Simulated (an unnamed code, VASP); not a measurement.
## Cross-check of AlIn2N3 between VASP and the unnamed code

Aim: how closely do two programs agree when they are given the same cell, functional and k mesh? The cell is taken from a series of runs on this material, whose earlier steps may have relaxed, scaled, displaced or heated it; both programs get it as it stands.

Main program and level: unnamed code; plane waves, with VASP 6.6.1 beside it; G0W0 gap at HSE06 form with 60 % exact exchange, screening 0.2078 1/A.

## 1. Starting point

Symmetry: Cmc2_1, No. 36, orthorhombic system. The conventional cell has a = 10.296 Å, b = 5.926 Å, c = 5.500 Å, α = 90.00°, β = 90.00°, γ = 90.00°. Al has 4 N at 1.90 to 1.92 Å nearest. Nearest to In lie 4 N at 2.18 to 2.20 Å. Nearest to N lie 1 Al at 1.90 Å and 3 In at 2.18 to 2.20 Å. N has 2 Al at 1.91 to 1.92 Å and 2 In at 2.19 Å nearest. Farther neighbours and most contacts between anions are not listed.

Structure file:

```
Al In N
1.0
     5.14810   -2.96287    0.00000
     5.14810    2.96287    0.00000
     0.00000    0.00000    5.50004
Al In N
2 4 6
Direct
  0.34124 0.65876 0.98922
  0.65876 0.34124 0.48922
  0.98830 0.33541 0.98712
  0.66459 0.01171 0.98712
  0.01171 0.66459 0.48712
  0.33541 0.98830 0.48712
  0.96886 0.33296 0.38564
  0.66704 0.03114 0.38564
  0.03114 0.66704 0.88564
  0.33296 0.96886 0.88564
  0.36864 0.63136 0.33727
  0.63136 0.36864 0.83727
```

## 2. VASP: G0W0 gap, HSE06 form with 60 % exact exchange, screening 0.2078 1/A

Quasiparticle shifts depend on high empty states and on the cores, so they are the hardest test of two PAW sets.

Lines of VASP's logs that name or quote its potential files are left out.

The run reads the wave functions of an earlier VASP run, which isn't shown here.

INCAR

```
SYSTEM = AlIn2N3
PREC = Accurate
ENCUT = 450
ISMEAR = 0
SIGMA = 0.01
LREAL = .FALSE.
LHFCALC = .TRUE.
AEXX = 0.25
GGA = PE
HFSCREEN = 0.2
LASPH = .TRUE.
NBANDS = 744
PRECFOCK = Fast
ALGO = EVGW0
NELMGW = 1
ENCUTGW = 150
NOMEGA = 64
NBANDSGW = 56
LWAVE = .FALSE.
LCHARG = .FALSE.
```

POSCAR

```
AlIn2N3
1.0
    5.1481021059     -2.9628729689      0.0000000000
    5.1481021059      2.9628729689      0.0000000000
    0.0000000000      0.0000000000      5.5000380000
Al In N
2 4 6
Direct
    0.3412430000      0.6587570000      0.9892180000
    0.6587570000      0.3412430000      0.4892180000
    0.9882950000      0.3354130000      0.9871210000
    0.6645870000      0.0117050000      0.9871210000
    0.0117050000      0.6645870000      0.4871210000
    0.3354130000      0.9882950000      0.4871210000
    0.9688550000      0.3329590000      0.3856370000
    0.6670410000      0.0311450000      0.3856370000
    0.0311450000      0.6670410000      0.8856370000
    0.3329590000      0.9688550000      0.8856370000
    0.3686430000      0.6313570000      0.3372660000
    0.6313570000      0.3686430000      0.8372660000
```

KPOINTS

```
Automatic mesh
0
Gamma
3 3 2
0 0 0
```

PAW data sets: Al_GW, In_d_GW and N_GW (PBE family, release 64).

On the command line:

```
$ mpirun -np 8 vasp_std
```

Numbers of over 12 decimals in the logs are rounded to 6 here.

The log of the run:

```text
[banner, memory and clock lines left out]
running    8 mpi-ranks, on    1 nodes
 distrk:  each k-point on    8 cores,    1 groups
 distr:  one band on    1 cores,    8 groups

 POSCAR found type information on POSCAR AlInN
 POSCAR found :  3 types and      12 ions
|                                                                             |
|           W    W    AA    RRRRR   N    N  II  N    N   GGGG   !!!           |
|           W    W   A  A   R    R  NN   N  II  NN   N  G    G  !!!           |
|           W    W  A    A  R    R  N N  N  II  N N  N  G       !!!           |
|           W WW W  AAAAAA  RRRRR   N  N N  II  N  N N  G  GGG   !            |
|           WW  WW  A    A  R   R   N   NN  II  N   NN  G    G                |
|           W    W  A    A  R    R  N    N  II  N    N   GGGG   !!!           |
|                                                                             |
|     For optimal performance we recommend to set                             |
|       NCORE = 2 up to number-of-cores-per-socket                            |
|     NCORE specifies how many cores store one orbital (NPAR=cpu/NCORE).      |
|     This setting can greatly improve the performance of VASP for DFT.       |
|     The default, NCORE=1 might be grossly inefficient on modern             |
|     multi-core architectures or massively parallel machines. Do your [...]  |
|     Unfortunately you need to use the default for GW and RPA                |
|     calculations (for HF NCORE is supported but not extensively tested      |
|     yet).                                                                   |
|                                                                             |

|                                                                             |
|           W    W    AA    RRRRR   N    N  II  N    N   GGGG   !!!           |
|           W    W   A  A   R    R  NN   N  II  NN   N  G    G  !!!           |
|           W    W  A    A  R    R  N N  N  II  N N  N  G       !!!           |
|           W WW W  AAAAAA  RRRRR   N  N N  II  N  N N  G  GGG   !            |
|           WW  WW  A    A  R   R   N   NN  II  N   NN  G    G                |
|           W    W  A    A  R    R  N    N  II  N    N   GGGG   !!!           |
|                                                                             |
|     The default for ENCUTGWSOFT is different in this version of VASP.       |
|     please manually set ENCUTGWSOFT =150 in the INCAR file.                 |
|                                                                             |

 LDA part: xc-table for (Slater+PW92), standard interpolation
 found WAVECAR, reading the header
 POSCAR, INCAR and KPOINTS ok, starting setup
 FFT: planning ... GRIDC
 FFT: planning ... GRID_SOFT
 FFT: planning ... GRID
 reading WAVECAR
 the WAVECAR file was read successfully
 initial charge from wavefunction

 The Fermi energy was updated, please check that it is located mid-gap
 values below the HOMO (VB) or above the LUMO (CB) will cause erroneous energies
 E-fermi :   4.7099

 calculate exact exchange contribution
 the WAVEDER file was read successfully
energies w=
    0.000    0.000    0.474    0.000    0.946    0.000    1.417    0.000
    1.884    0.000    2.348    0.000    2.807    0.000    3.260    0.000
    3.708    0.000    4.150    0.000    4.585    0.000    5.015    0.000
    5.439    0.000    5.857    0.000    6.269    0.000    6.677    0.000
    7.081    0.000    7.481    0.000    7.878    0.000    8.273    0.000
    8.666    0.000    9.059    0.000    9.452    0.000    9.846    0.000
   10.243    0.000   10.642    0.000   11.045    0.000   11.455    0.000
   11.870    0.000   12.294    0.000   12.727    0.000   13.172    0.000
   13.629    0.000   14.101    0.000   14.590    0.000   15.098    0.000
   15.628    0.000   16.184    0.000   16.769    0.000   17.386    0.000
   18.041    0.000   18.739    0.000   19.487    0.000   20.291    0.000
   21.162    0.000   22.109    0.000   23.147    0.000   24.290    0.000
   25.559    0.000   26.979    0.000   28.580    0.000   30.403    0.000
   32.499    0.000   34.938    0.000   37.815    0.000   41.259    0.000
   45.457    0.000   50.688    0.000   57.381    0.000   66.242    0.000
   78.510    0.000   96.590    0.000  125.830    0.000  181.022    0.000
 responsefunction array rank=     736
 LDA part: xc-table for (Slater+PW92), standard interpolation

 allocating   8 responsefunctions rank=   736
 shmem allocating  64 responsefunctions rank=   736
 response function shared by NCSHMEM nodes    1
 Doing            8  frequencies on each core in blocks of           64
NQ=   1    0.0000    0.0000    0.0000,
|.........|.........|.........|.........|.........|.........|.........|.........
 performed       1775000 updates of chi_q(r,r)
 total number of BLAS operations       6742.65 Gflops
NQ=   2    0.3333    0.0000    0.0000,
|.........|.........|.........|.........|.........|.........|.........|.........
 performed       4383000 updates of chi_q(r,r)
 total number of BLAS operations      16910.42 Gflops
NQ=   3    0.3333    0.3333    0.0000,
|.........|.........|.........|.........|.........|.........|.........|.........
 performed       6658000 updates of chi_q(r,r)
 total number of BLAS operations      25829.95 Gflops
NQ=   4   -0.3333    0.3333    0.0000,
|.........|.........|.........|.........|.........|.........|.........|.........
 performed       8766000 updates of chi_q(r,r)
 total number of BLAS operations      34819.92 Gflops
NQ=   5    0.0000    0.0000    0.5000,
|.........|.........|.........|.........|.........|.........|.........|.........
 performed      10541000 updates of chi_q(r,r)
 total number of BLAS operations      41195.82 Gflops
NQ=   6    0.3333    0.0000    0.5000,
|.........|.........|.........|.........|.........|.........|.........|.........
 performed      13149000 updates of chi_q(r,r)
 total number of BLAS operations      51363.59 Gflops
NQ=   7    0.3333    0.3333    0.5000,
|.........|.........|.........|.........|.........|.........|.........|.........
 performed      15424000 updates of chi_q(r,r)
 total number of BLAS operations      60232.23 Gflops
NQ=   8   -0.3333    0.3333    0.5000,
|.........|.........|.........|.........|.........|.........|.........|.........
 performed      17532000 updates of chi_q(r,r)
 total number of BLAS operations      68171.13 Gflops
 resolving degeneracies of screened two electron integrals

 calculate QP shifts <psi_nk| G(iteration)W_0 |psi_nk>: iteration 1
 entering main loop
```

OUTCAR, selected parts (step 2):

```text
ion  position               nearest neighbor table
   1  0.341  0.659  0.989-   9 1.90  10 1.90  12 1.91  11 1.92
   2  0.659  0.341  0.489-   7 1.90   8 1.90  11 1.91  12 1.92
   3  0.988  0.335  0.987-   9 2.18  10 2.18  12 2.19   7 2.20
   4  0.665  0.012  0.987-  10 2.18   9 2.18  12 2.19   8 2.20
   5  0.012  0.665  0.487-   7 2.18   8 2.18  11 2.19   9 2.20
   6  0.335  0.988  0.487-   8 2.18   7 2.18  11 2.19  10 2.20
   7  0.969  0.333  0.386-   2 1.90   5 2.18   6 2.18   3 2.20
   8  0.667  0.031  0.386-   2 1.90   6 2.18   5 2.18   4 2.20
   9  0.031  0.667  0.886-   1 1.90   3 2.18   4 2.18   5 2.20
  10  0.333  0.969  0.886-   1 1.90   4 2.18   3 2.18   6 2.20
  11  0.369  0.631  0.337-   2 1.91   1 1.92   5 2.19   6 2.19
  12  0.631  0.369  0.837-   1 1.91   2 1.92   3 2.19   4 2.19

  LATTYP: Found a base centered orthorhombic cell.
 ALAT       =     5.9257459378
 B/A-ratio  =     1.7375372350
 C/A-ratio  =     0.9281596035

 Subroutine GETGRP returns: Found  4 space group operations
 (whereof  2 operations were pure point group operations)

The static configuration has the point symmetry C_1h.
 The point group associated with its full space group is C_2v.

 Found      8 irreducible k-points:

   k-points           NKPTS =      8   k-points in BZ     NKDIM =     18   number of bands    NBANDS=    744

   dimension x,y,z NGX =    42 NGY =   42 NGZ =   40
   dimension x,y,z NGXF=    84 NGYF=   84 NGZF=   80

   ENCUT  =  450.0 eV  33.07 Ry    5.75 a.u.  10.27 10.27  9.51*2*pi/ulx,y,z

   NELECT =      88.0000    total number of electrons

  energy-cutoff  :      450.00
  volume of cell :      167.79
      direct lattice vectors                 reciprocal lattice vectors
     5.148102106 -2.962872969  0.000000000     0.097123171 -0.168755126  0.000000000
     5.148102106  2.962872969  0.000000000     0.097123171  0.168755126  0.000000000
     0.000000000  0.000000000  5.500038000     0.000000000  0.000000000  0.181816926

 k-points in reciprocal lattice and weights: Automatic mesh
   0.00000000  0.00000000  0.00000000       0.056
   0.33333333  0.00000000  0.00000000       0.222
   0.33333333  0.33333333  0.00000000       0.111
  -0.33333333  0.33333333  0.00000000       0.111
   0.00000000  0.00000000  0.50000000       0.056
   0.33333333  0.00000000  0.50000000       0.222
   0.33333333  0.33333333  0.50000000       0.111
  -0.33333333  0.33333333  0.50000000       0.111

 E-fermi :   4.7099

 QP shifts <psi_nk| G(iteration)W_0 |psi_nk>: iteration 1
 for sc-GW calculations column KS-energies equals QP-energies in previous step
 and V_xc(KS)=  KS-energies - (<T + V_ion + V_H > + <T+V_H+V_ion>^1  + <V_x>^1)
 k-point   1 :       0.0000    0.0000    0.0000
  band No.  KS-energies  QP-energies   sigma(KS)   V_xc(KS)     V^pw_x(r,r')   Z            occupation Imag(sigma)
    ...
     41       3.1110       3.0749     -16.8651     -16.8180     -19.5929       0.7648       2.0000       0.0685
     42       3.6802       3.6759     -17.3600     -17.3543     -20.1565       0.7639       2.0000       0.0692
     43       3.7360       3.7498     -17.3627     -17.3807     -20.0207       0.7670       2.0000       0.0671
     44       3.7443       3.7630     -17.4588     -17.4832     -20.1407       0.7669       2.0000       0.0685
     45       5.6754       5.9175     -11.8573     -12.1606      -8.5831       0.7982       0.0000      -0.0275
     46       8.4493       8.6490     -11.1079     -11.3571      -6.9850       0.8018       0.0000      -0.0286
     47       9.8816       9.9254      -9.1319      -9.1862      -5.0180       0.8060       0.0000      -0.0434
     48      10.1992      10.1957      -8.7348      -8.7305      -4.5956       0.8089       0.0000      -0.0450
    ...

 k-point   2 :       0.3333    0.0000    0.0000
  band No.  KS-energies  QP-energies   sigma(KS)   V_xc(KS)     V^pw_x(r,r')   Z            occupation Imag(sigma)
    ...
     41       2.5594       2.5016     -16.3876     -16.3116     -19.1883       0.7601       2.0000       0.0708
     42       2.9613       2.9148     -16.5194     -16.4585     -19.1881       0.7638       2.0000       0.0684
     43       3.3847       3.3772     -17.1208     -17.1110     -19.8682       0.7644       2.0000       0.0683
     44       3.4062       3.3865     -17.0967     -17.0709     -19.8878       0.7634       2.0000       0.0687
     45       7.4721       7.7827     -12.8397     -13.2348      -9.4327       0.7863       0.0000      -0.0278
     46       9.4694       9.7649     -12.4152     -12.7930      -8.2698       0.7822       0.0000      -0.0351
     47       9.6608       9.9457     -12.3055     -12.6691      -8.0589       0.7838       0.0000      -0.0334
     48      10.2445      10.4213     -10.8568     -11.0792      -6.5906       0.7948       0.0000      -0.0374
    ...

 k-point   3 :       0.3333    0.3333    0.0000
  band No.  KS-energies  QP-energies   sigma(KS)   V_xc(KS)     V^pw_x(r,r')   Z            occupation Imag(sigma)
    ...
     41       2.7416       2.7009     -16.6936     -16.6402     -19.5449       0.7614       2.0000       0.0701
     42       2.7514       2.6956     -16.5320     -16.4588     -19.2833       0.7621       2.0000       0.0683
     43       3.4231       3.4171     -17.0355     -17.0276     -19.7236       0.7651       2.0000       0.0674
     44       3.4413       3.4227     -17.0790     -17.0546     -19.8598       0.7636       2.0000       0.0687
     45       7.4613       7.7695     -12.8070     -13.1985      -9.4048       0.7872       0.0000      -0.0278
     46       9.4417       9.7192     -12.1185     -12.4709      -7.9006       0.7875       0.0000      -0.0320
     47       9.6090       9.9024     -12.3862     -12.7614      -8.2265       0.7820       0.0000      -0.0363
     48       9.9504      10.1800     -11.3868     -11.6779      -7.1476       0.7888       0.0000      -0.0366
    ...

 k-point   4 :      -0.3333    0.3333    0.0000
  band No.  KS-energies  QP-energies   sigma(KS)   V_xc(KS)     V^pw_x(r,r')   Z            occupation Imag(sigma)
    ...
     41       2.9090       2.8582     -16.4105     -16.3438     -19.1360       0.7611       2.0000       0.0687
     42       2.9489       2.9329     -17.0130     -16.9920     -19.9418       0.7610       2.0000       0.0690
     43       3.2223       3.1994     -16.9516     -16.9216     -19.6936       0.7639       2.0000       0.0683
     44       3.6181       3.6206     -17.1265     -17.1297     -19.7251       0.7670       2.0000       0.0682
     45       8.6493       8.9579     -12.7002     -13.0934      -8.7926       0.7847       0.0000      -0.0318
     46       8.7145       9.0027     -12.4051     -12.7714      -8.4564       0.7869       0.0000      -0.0326
     47       8.9890       9.2087     -11.3968     -11.6742      -7.4121       0.7921       0.0000      -0.0376
     48      10.1124      10.2974     -10.9509     -11.1831      -6.5366       0.7967       0.0000      -0.0319
    ...

[... 4 further parts left out ...]
```

The k-mesh is coarse for exact exchange; levels may shift by about 0.1 eV on a finer one.

## Correction: the share of exact exchange, and the frequency grid

The two programs did not start from the same functional. The comparison was meant to have 60 % exact exchange, as the headings say and as the unnamed code was given, but the INCAR of VASP's run of step 2 has AEXX = 0.25. That is a valid input, so VASP had no reason to object, and the first comparison says nothing about the programs. The ground state, the empty bands and the GW step all have to be run again with the right share.

The frequency grid is coarse too. The input set NOMEGA = 64 and nothing else about the grid, which reaches 181 eV with a spacing of 0.40 eV near 10 eV. Unless CSHIFT is set, fewer frequencies also mean a wider broadening of the response, and a wide broadening shifts the quasiparticle levels.

The rerun takes more frequencies, sets the end of the grid's dense part (OMEGAMAX), and fixes CSHIFT so that grid and broadening can be tested one at a time. After a fresh ground state and empty bands, the GW step runs with these changes:

```diff
-AEXX = 0.25
+AEXX = 0.6
-HFSCREEN = 0.2
+HFSCREEN = 0.2078
-NOMEGA = 64
+NOMEGA = 384
+MAXMEM = 1400
+OMEGAMAX = 30
+CSHIFT = 0.2
```

MAXMEM only caps each rank's memory. Started by `mpirun -np 31 vasp_std`, it gives these band edges in OUTCAR:

```text
 k-point   1 :       0.0000    0.0000    0.0000
  band No.  KS-energies  QP-energies   sigma(KS)   V_xc(KS)     V^pw_x(r,r')   Z            occupation Imag(sigma)
    ...
     44       2.5759       3.3498     -17.6122     -18.5639     -20.1516       0.8131       2.0000       0.0039
     45       6.1732       6.2505     -11.1844     -11.2758      -7.8852       0.8460       0.0000      -0.0358
```

The series that tests it:

| run | NOMEGA | OMEGAMAX (eV) | CSHIFT (eV) | spacing near 10 eV (eV) | gap (eV) |
| --- | --- | --- | --- | --- | --- |
| first run | 64 | default | default | 0.40 | 2.155 |
| with AEXX mended | 64 | default | default | 0.45 | 2.907 |
| test | 192 | 30 | 0.4 | 0.30 | 2.910 |
| test | 192 | 30 | 0.2 | 0.30 | 2.901 |
| rerun | 384 | 30 | 0.2 | 0.15 | 2.901 |

Doubling the grid from 192 to 384 points moves the gap by under 1 meV. Halving the broadening from 0.4 to 0.2 eV moves it by 9 meV. That leaves about 0.02 eV of doubt from the frequency integration. The first run was on 8 MPI ranks of Intel Xeon 6975P-C (Granite Rapids), shared host. The new runs used another build of VASP 6.6.1, on 31 MPI ranks of AMD EPYC (Zen 4) in a virtual machine, shared host.

The quasiparticle gap on this mesh is 2.90 eV, not 2.15 eV: the first set-up put it 0.75 eV (26 %) too low. The reruns keep the bands, response cutoff and k mesh of the first, so they say nothing about convergence in those.

(Continued in part 2 of 2.)

[Lines on the potential files, build, host, timing and source positions are cut from VASP's logs without a mark.]

[Logs are printed without paths, hosts, clocks, repeated set-up lines and the standing remarks that a program may print on its own settings, such as how far it seeks lower states.]

[Hosts, paths, dates, database ids (printed as entryN), source tags and the programs' standing remarks are cut or masked in the printed files.]
